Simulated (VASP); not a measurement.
The system is LiSe4.

```
Li Se
1.0
     3.38376    0.00000    0.00000
    -0.05160    3.55285    0.00000
    -0.00389   -0.32077    4.93002
Li Se
1 4
Direct
  0.50000 0.00000 0.75000
  0.50057 0.50005 0.49924
  0.48788 0.48878 0.00074
  0.00016 0.00000 0.49916
  0.01123 0.01178 0.00114
```

The cell was generated, and may not be a known phase.

| Property | Result |
| --- | --- |
| Program | VASP 6.6.1 |
| Task | relaxation of cell and atoms |
| Functional | PBE |
| Potentials or basis | VASP PAW PBE potentials, release 64 (Li_sv, Se) |
| Cutoff | 600 eV |
| k mesh | 6 × 6 × 4 |
| Occupations | gaussian, width 0.1 eV |
| Spin | no spin polarisation |

At the start: pressure 113.8 GPa; volume 11.85 Å³/atom.

**Question.** Where does the relaxation end?

**Answer.** Over 49 steps the energy falls by 2160.2 meV/atom and the volume is 22.93 Å³/atom (+93.4 %); space group P-1 (No. 2, to 0.1 Å) before, P2/m (No. 10, to 0.1 Å).

Step by step:
| step | energy change (eV) | largest force (eV/Å) | pressure (GPa) | volume (Å³) |
| --- | --- | --- | --- | --- |
| 1 | 0.0000 | 3.3572 | 113.83 | 59.27 |
| 3 | -10.1025 | 0.3229 | -0.05 | 104.39 |
| 5 | -10.1213 | 0.1863 | 0.38 | 103.61 |
| 7 | -10.1527 | 0.1065 | -0.03 | 104.41 |
| 9 | -10.1585 | 0.1198 | -0.02 | 104.69 |
| 11 | -10.1630 | 0.0440 | 0.08 | 104.54 |
| 13 | -10.3276 | 0.2077 | 1.67 | 103.64 |
| 15 | -10.4742 | 0.5242 | 3.83 | 102.74 |
| 17 | -10.4907 | 0.8318 | 5.61 | 102.12 |
| 19 | -10.4938 | 0.7611 | 5.33 | 102.21 |
| 21 | -10.4946 | 0.7933 | 5.43 | 102.22 |
| 23 | -10.4955 | 0.8363 | 5.57 | 102.24 |
| 25 | -10.5009 | 0.8313 | 5.49 | 102.36 |
| 27 | -10.5220 | 0.8115 | 5.19 | 102.87 |
| 29 | -10.5951 | 0.7338 | 4.03 | 104.92 |
| 31 | -10.7352 | 0.4469 | 0.40 | 113.28 |
| 33 | -10.7509 | 0.3433 | -0.25 | 115.10 |
| 35 | -10.7690 | 0.2169 | -0.42 | 115.29 |
| 37 | -10.7852 | 0.1697 | 0.57 | 114.16 |
| 39 | -10.7938 | 0.0557 | -0.20 | 115.66 |
| 41 | -10.7951 | 0.0496 | -0.16 | 115.47 |
| 43 | -10.7974 | 0.0582 | -0.08 | 115.02 |
| 45 | -10.7994 | 0.0550 | 0.23 | 114.36 |
| 47 | -10.8006 | 0.0489 | -0.03 | 114.69 |
| 49 | -10.8012 | 0.0344 | -0.01 | 114.64 |

Final structure:
```
CELL_PARAMETERS angstrom
4.60750 -0.72522 -0.02051
-0.76670 4.72122 0.13903
0.00488 -0.18412 5.40271
ATOMIC_POSITIONS crystal
Li 0.49980 0.00103 0.75006
Se 0.50132 0.50167 0.48314
Se 0.50252 0.50150 0.01640
Se 0.99674 0.99982 0.48413
Se 0.99946 0.99659 0.01655
```

Caveat: the cutoff is under 1.25 times the usual one of these potentials, so pressure, stress and relaxed cells hold a basis-set (Pulay) error; the volume moved by over 15 % at a fixed basis, so the end points are rough; the highest band isn't always empty, so the run may have too few bands.

The PBE cell relaxation behind this (5 atoms in its input) took 33 min on one MPI rank of AMD EPYC 7R13 (Zen 3). Launch command: `mpirun -np 1 vasp_std > vasp.out`. The host was shared, so the time is rough.

Checking the settings:

The output of the VASP run above holds a warning:

```
Your highest band is occupied at some k-points! Unless you are
performing a calculation for an insulator or semiconductor, without
unoccupied bands, you have included TOO FEW BANDS!! Please increase
the parameter NBANDS in file INCAR to ensure that the highest band
is unoccupied at all k-points. It is always recommended to include
a few unoccupied bands to accelerate the convergence of
molecular-dynamics runs (even for insulators or semiconductors),
since the presence of unoccupied bands improves wavefunction
prediction and helps to suppress 'band-crossings'.
```

With 17 bands the highest one wasn't always empty. A run without an empty band can't tell whether further states should be occupied, and if they should, its results are off.

The run was repeated with this line in the INCAR, all else as before:

```
NBANDS = 24
```

The warning no longer appears.

|  | first run | second run |
| --- | --- | --- |
| relaxed volume per atom (Å³) | 22.93 | 22.93 |

Here the values hardly move, which could only be known by checking.

Both runs used VASP 6.6.1, the later one in a build with local bug fixes. The second took 20 min on one core of an Intel Xeon 6975P-C, on a shared host.
